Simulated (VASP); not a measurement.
# Si3Bi (Fm-3m) in VASP: further runs, part 2 of 2

VASP 6.6.1. The steps go on from the part before.

### Step 4. Relaxation of cell and atoms, PBE

This run uses another cell than the first one, of 19.26 Å³/atom.

Input file INCAR:

```
SYSTEM = Si3Bi
PREC     = Accurate       ! precision mode
ENCUT    = 600            ! plane-wave cutoff, eV
EDIFF    = 1E-6           ! SCF threshold, eV
ISMEAR   = 0              ! smearing method
SIGMA    = 0.1            ! smearing width, eV
LREAL    = .FALSE.        ! projectors in reciprocal space
LASPH    = .TRUE.         ! aspherical terms in the spheres
NELM     = 80             ! most SCF steps
ALGO     = Normal         ! electronic algorithm
ISIF     = 3              ! what is computed and relaxed
LWAVE    = .FALSE.        ! write WAVECAR
LCHARG   = .FALSE.        ! write CHGCAR
GGA      = PE             ! functional
IBRION   = 2              ! ionic algorithm
NSW      = 100            ! ionic steps
EDIFFG   = -0.01          ! ionic threshold
```

Input file KPOINTS:

```
Automatic mesh
0
G
  12 12 12
  0 0 0
```

Input file POSCAR:

```
Si3Bi
1.0
    0.0000000000      3.3774629434      3.3774629434
    3.3774629434      0.0000000000      3.3774629434
    3.3774629434      3.3774629434      0.0000000000
Si Bi
3 1
Direct
    0.2500000000      0.2500000000      0.2500000000
    0.7500000000      0.7500000000      0.7500000000
    0.5000000000      0.5000000000      0.5000000000
    0.0000000000      0.0000000000      0.0000000000
```

Potentials or basis: VASP PAW PBE potentials, release 64 (Si, Bi_d).

Run with:

```sh
$ cat potpaw_PBE.64/Si/POTCAR potpaw_PBE.64/Bi_d/POTCAR > POTCAR
$ mpirun -np 1 vasp_std > vasp.out
```

OUTCAR:

```text
SYSTEM = Si3Bi
   PREC = Accurate
   ENCUT = 600
   EDIFF = 1E-6
   ISMEAR = 0
   LREAL = .FALSE.
   LASPH = .TRUE.
   NELM = 80
   ISIF = 3
   GGA = PE
   IBRION = 2
   NSW = 100
   EDIFFG = -0.01

 ion  position               nearest neighbor table
   1  0.250  0.250  0.250-   3 2.92   4 2.92   4 2.92   4 2.92   4 2.92   3 2.92   3 2.92   3 2.92

   2  0.750  0.750  0.750-   3 2.92   4 2.92   3 2.92   3 2.92   3 2.92   4 2.92   4 2.92   4 2.92

   3  0.500  0.500  0.500-   1 2.92   2 2.92   1 2.92   1 2.92   1 2.92   2 2.92   2 2.92   2 2.92
                             4 3.38   4 3.38   4 3.38   4 3.38   4 3.38   4 3.38
   4  0.000  0.000  0.000-   1 2.92   2 2.92   2 2.92   2 2.92   2 2.92   1 2.92   1 2.92   1 2.92
                             3 3.38   3 3.38   3 3.38   3 3.38   3 3.38   3 3.38

  LATTYP: Found a face centered cubic cell.
 ALAT       =     6.7549258868

  Lattice vectors:

 A1 = (   0.0000000000,   3.3774629434,   3.3774629434)
 A2 = (   3.3774629434,   0.0000000000,   3.3774629434)
 A3 = (   3.3774629434,   3.3774629434,   0.0000000000)

Analysis of symmetry for initial positions (statically):
=====================================================================
 Subroutine PRICEL returns:
 Original cell was already a primitive cell.

 Routine SETGRP: Setting up the symmetry group for a
 face centered cubic supercell.

 Subroutine GETGRP returns: Found 48 space group operations
 (whereof 48 operations were pure point group operations)
 out of a pool of 48 trial point group operations.

The static configuration has the point symmetry O_h .

Analysis of symmetry for dynamics (positions and initial velocities):
=====================================================================
 Subroutine PRICEL returns:
 Original cell was already a primitive cell.

 Routine SETGRP: Setting up the symmetry group for a
 face centered cubic supercell.

 Subroutine GETGRP returns: Found 48 space group operations
 (whereof 48 operations were pure point group operations)
 out of a pool of 48 trial point group operations.

The dynamic configuration has the point symmetry O_h .

 Subroutine INISYM returns: Found 48 space group operations
 (whereof 48 operations are pure point group operations),
 and found     1 'primitive' translations

----------------------------------------------------------------------------------------

                                     Primitive cell

  volume of cell :      77.0552

  direct lattice vectors                    reciprocal lattice vectors
     0.000000000  3.377462943  3.377462943    -0.148040114  0.148040114  0.148040114
     3.377462943  0.000000000  3.377462943     0.148040114 -0.148040114  0.148040114
     3.377462943  3.377462943  0.000000000     0.148040114  0.148040114 -0.148040114

  length of vectors
     4.776453901  4.776453901  4.776453901     0.256412999  0.256412999  0.256412999

  position of ions in fractional coordinates (direct lattice)
     0.250000000  0.250000000  0.250000000
     0.750000000  0.750000000  0.750000000
     0.500000000  0.500000000  0.500000000
     0.000000000  0.000000000  0.000000000

  ion indices of the primitive-cell ions
   primitive index   ion index
                 1           1
                 2           2
                 3           3
                 4           4

[... 54 lines left out ...]
   number of dos      NEDOS =    301   number of ions     NIONS =      4
   total plane-waves  NPLWV =  64000
   dimension x,y,z NGX =    40 NGY =   40 NGZ =   40
   dimension x,y,z NGXF=    80 NGYF=   80 NGZF=   80
   ions per type =               3   1
   NGX,Y,Z   is equivalent  to a cutoff of  13.92, 13.92, 13.92 a.u.
   NGXF,Y,Z  is equivalent  to a cutoff of  27.84, 27.84, 27.84 a.u.
 SYSTEM =  Si3Bi
   PREC   = accura    normal or accurate (medium, high low for compatibility)
   ISTART =      0    job   : 0-new  1-cont  2-samecut
   ICHARG =      2    charge: 1-file 2-atom 10-const
   ISPIN  =      1    spin polarized calculation?
   LNONCOLLINEAR =      F non collinear calculations
   LSORBIT =      F    spin-orbit coupling
   LASPH  =      T    aspherical Exc in radial PAW
   ENCUT  =  600.0 eV  44.10 Ry    6.64 a.u.   9.54  9.54  9.54*2*pi/ulx,y,z
   NELM   =     80;   NELMIN=  2; NELMDL= -5     # of ELM steps
   EDIFF  = 0.1E-05   stopping-criterion for ELM
   LREAL  =      F    real-space projection
   EDIFFG = -.1E-01   stopping-criterion for IOM
   NSW    =    100    number of steps for IOM
   IBRION =      2    ionic relax: 0-MD 1-quasi-New 2-CG
   NFREE  =      1    steps in history (QN), initial steepest desc. (CG)
   ISIF   =      3    stress and relaxation
   ISYM   =      2    0-nonsym 1-usesym 2-fastsym
   POTIM  = 0.5000    time-step for ionic-motion
   TEBEG  =    0.0;   TEEND  =   0.0 temperature during run
   PSTRESS=    0.0 pullay stress
   NELECT =      27.0000    total number of electrons
   NUPDOWN=      -1.0000    fix difference up-down
   EMIN   =  10.00;   EMAX   =-10.00  energy-range for DOS
   EFERMI =   0.00;   METHOD = LEGACY
   ISMEAR =     0;   SIGMA  =   0.10  broadening in eV -4-tet -1-fermi 0-gaus
   EFERMI_NEDOS =   21; number of points for ismear=-14 and -15
   IALGO  =     38    algorithm
   IMIX   =      4    mixing-type and parameters
     AMIX     =   0.40;   BMIX     =  1.00
     AMIX_MAG =   1.60;   BMIX_MAG =  1.00
  volume/ion in A,a.u.               =      19.26       130.00
  Fermi-wavevector in a.u.,A,eV,Ry     =   1.154150  2.181027 18.123799  1.332062
  Thomas-Fermi vector in A             =   2.290788
   LORBIT       =      0    0 simple, 1 ext, 2 COOP (PROOUT), +10 PAW based schemes
   GGA     = PE    functional components
   LHFCALC =     F    Hartree Fock is set to
   AEXX    =    0.0000 exact exchange contribution
   IVDW    =     0    specifies the selected vdW correction
   LEPSILON=     F    determine dielectric tensor
   LRPA    =     F    only Hartree local field effects (RPA)
 conjugate gradient relaxation of ions
 non-spin polarized calculation
 Gauss-broadening in eV      SIGMA  =   0.10
  energy-cutoff  :      600.00
  volume of cell :       77.06
 maximum number of plane-waves:      2637
 NGX is ok and might be reduce to    40
   NGX = 19   NGY = 19   NGZ = 19

--------------------------------------- Ionic step        1  -------------------------------------------

 number of electron      27.0000002 magnetization

 Free energy of the ion-electron system (eV)
  ---------------------------------------------------
  ext. energy  EPLUGINS =         0.00000000
  ---------------------------------------------------
  free energy    TOTEN  =       -17.20223028 eV

  energy without entropy =      -17.19113242  energy(sigma->0) =      -17.19668135

------------------------ aborting loop because EDIFF is reached ----------------------------------------

  FORCE on cell =-STRESS in cart. coord.  units (eV):
  Direction    XX          YY          ZZ          XY          YZ          ZX
  --------------------------------------------------------------------------------------
  -------------------------------------------------------------------------------------
  Total        1.0954488      1.0954488      1.0954488      0.0000000      0.0000000      0.0000000
  in kB       22.7772300     22.7772300     22.7772300      0.0000000      0.0000000      0.0000000
  external PRESSURE =      22.7772300 kB  Pullay stress =       0.0000000 kB
[... 63 lines left out ...]
--------------------------------------- Ionic step        3  -------------------------------------------

 number of electron      27.0000001 magnetization

 Free energy of the ion-electron system (eV)
  ---------------------------------------------------
  ext. energy  EPLUGINS =         0.00000000
  ---------------------------------------------------
  free energy    TOTEN  =       -17.21928121 eV

  energy without entropy =      -17.20768500  energy(sigma->0) =      -17.21348311

 E-fermi :   8.4268     XC(G=0): -10.6354

 val. band max:        8.4221497982   @ k =  -0.4167   0.1667   0.0000
 cond. band min:       8.4402931268   @ k =   0.5000   0.0833   0.0000
 fundamental gap:      0.0181433286
 Fermi energy:         8.4268283621

 k-point     1 :       0.0000    0.0000    0.0000
  band No.  band energies     occupation
      1     -14.6159      2.00000
      2     -14.6159      2.00000
      3     -14.6159      2.00000
      4     -14.5875      2.00000
      5     -14.5875      2.00000
      6      -5.2273      2.00000
[... 457 lines left out ...]
      4     -14.5877      2.00000
      5     -14.5868      2.00000
      6      -3.6254      2.00000
[... 9 lines left out ...]
     16       9.8093      0.00000
     17      11.8915      0.00000

 [... further k-points ...]

------------------------ aborting loop because EDIFF is reached ----------------------------------------

  FORCE on cell =-STRESS in cart. coord.  units (eV):
  Direction    XX          YY          ZZ          XY          YZ          ZX
  --------------------------------------------------------------------------------------
  -------------------------------------------------------------------------------------
  Total       -0.0041873     -0.0041873     -0.0041873      0.0000000     -0.0000000      0.0000000
  in kB       -0.0843572     -0.0843572     -0.0843572      0.0000000     -0.0000000      0.0000000
  external PRESSURE =      -0.0843572 kB  Pullay stress =       0.0000000 kB
[... 19 lines left out ...]
  FREE ENERGIE OF THE ION-ELECTRON SYSTEM (eV)
  ---------------------------------------------------
  free  energy   TOTEN  =       -17.2192812143 eV

  energy  without entropy=      -17.2076850024  energy(sigma->0) =      -17.21348311

 reached required accuracy - stopping structural energy minimisation
```

Run time: 7.8 min. Hardware: 1 thread of Intel Xeon 8259CL, shared host; peak memory 0.33 GiB.

Results:

```yaml
Free_energy: -17.2193 eV
Relaxed_volume: 19.88 Å³/atom
Relaxed_cell: a = 4.827 Å, b = 4.827 Å, c = 4.827 Å, α = 60.00°, β = 60.00°, γ = 60.00°
Space_group_after_relaxing_to_0.1_Å: Fm-3m (No. 225)
Energy_gained_by_relaxing: 4.3 meV/atom
Ionic_steps: 3
Pressure_after_relaxing: 0.0 GPa
```

The path:
```
step  energy change (eV)  largest force (eV/Å)  pressure (GPa)  volume (Å³)
   1              0.0000                0.0000            2.28        77.06
   2             -0.0160                0.0000           -0.50        80.15
   3             -0.0171                0.0000           -0.01        79.53
```

Final structure:
```xyz
4
Lattice="0.0000 3.4132 3.4132 3.4132 0.0000 3.4132 3.4132 3.4132 0.0000" Properties=species:S:1:pos:R:3 pbc="T T T"
Si    1.7066    1.7066    1.7066
Si    5.1198    5.1198    5.1198
Si    3.4132    3.4132    3.4132
Bi    0.0000    0.0000    0.0000
```

Levels at points of the mesh, in eV from the Fermi level:
| k point | band 11 | band 12 | band 13 | band 14 | band 15 | band 16 | band 17 |
| --- | --- | --- | --- | --- | --- | --- | --- |
| (0.00, 0.00, 0.00) | -2.63 | -2.24 | -2.05 | -2.05 | -2.05 | -0.92 | -0.92 |
| (0.50, 0.00, 0.00) | -3.57 | -2.87 | -2.87 | 0.77 | 0.85 | 2.75 | 2.75 |
| (0.50, 0.50, 0.00) | -5.62 | 2.08 | 2.10 | 2.10 | 2.18 | 2.18 | 2.41 |

Caveat: the highest band isn't always empty, so the run may have too few bands; spin-orbit coupling is left out, which moves the levels of the heavy elements.

### Step 5. The runs side by side

```csv
task,cell,k mesh,cutoff (eV),pressure (GPa),relaxed volume (Å³/atom)
relaxation of cell and atoms,"relaxed from a = 4.911 Å, angles 60.0°, 4 atoms",4 × 4 × 4,600,0.0,19.20
single point,"a = 4.827 Å, angles 60.0°, 4 atoms",12 × 12 × 12,520,0.0,-
relaxation of cell and atoms,"relaxed from a = 4.776 Å, angles 60.0°, 4 atoms",12 × 12 × 12,600,0.0,19.88
```

Alike in all rows: level PBE; potentials or basis VASP PAW PBE potentials, release 64 (Si, Bi_d); no spin polarisation; smearing gaussian 0.1 eV.

Caveats: some runs use coarse meshes; spin-orbit coupling is left out, which moves the levels of the heavy elements; the highest band isn't always empty, so the run may have too few bands (at least some runs).

Absolute energies hang on the potentials; compare differences alone.

Follow-up:

There is a warning in the output of some of the VASP runs behind these results:

```
Your highest band is occupied at some k-points! Unless you are
performing a calculation for an insulator or semiconductor, without
unoccupied bands, you have included TOO FEW BANDS!! Please increase
the parameter NBANDS in file INCAR to ensure that the highest band
is unoccupied at all k-points. It is always recommended to include
a few unoccupied bands to accelerate the convergence of
molecular-dynamics runs (even for insulators or semiconductors),
since the presence of unoccupied bands improves wavefunction
prediction and helps to suppress 'band-crossings'.
```

With so few bands the highest one wasn't always empty. A run without an empty band can't tell whether further states should be occupied, and if they should, its results are off.

The runs in the next table were repeated with the change shown and all else as before. The warning no longer appears. No other runs are compared here.

| run | change | quantity | first run | second run |
| --- | --- | --- | --- | --- |
| step 4: Si3Bi, PBE, 12×12×12 mesh | NBANDS default → 24 | energy per atom, σ → 0 (eV) | -4.3034 | -4.3054 |
| Si3Bi, PBE, 4×4×4 mesh; its input isn't in this part, but step 5 uses its results | NBANDS default → 24 | relaxed volume per atom (Å³) | 19.20 | 19.18 |

As far as this setting goes, the second runs' values are the better ones. The other settings and the input cells are as before, and weren't tested. What the text above works out from the first values needs another look.

All runs used VASP 6.6.1, the later ones in a build with local bug fixes that don't change this comparison. The second runs took 40 s to 260 s each on one core of an Intel Xeon, on a shared host.
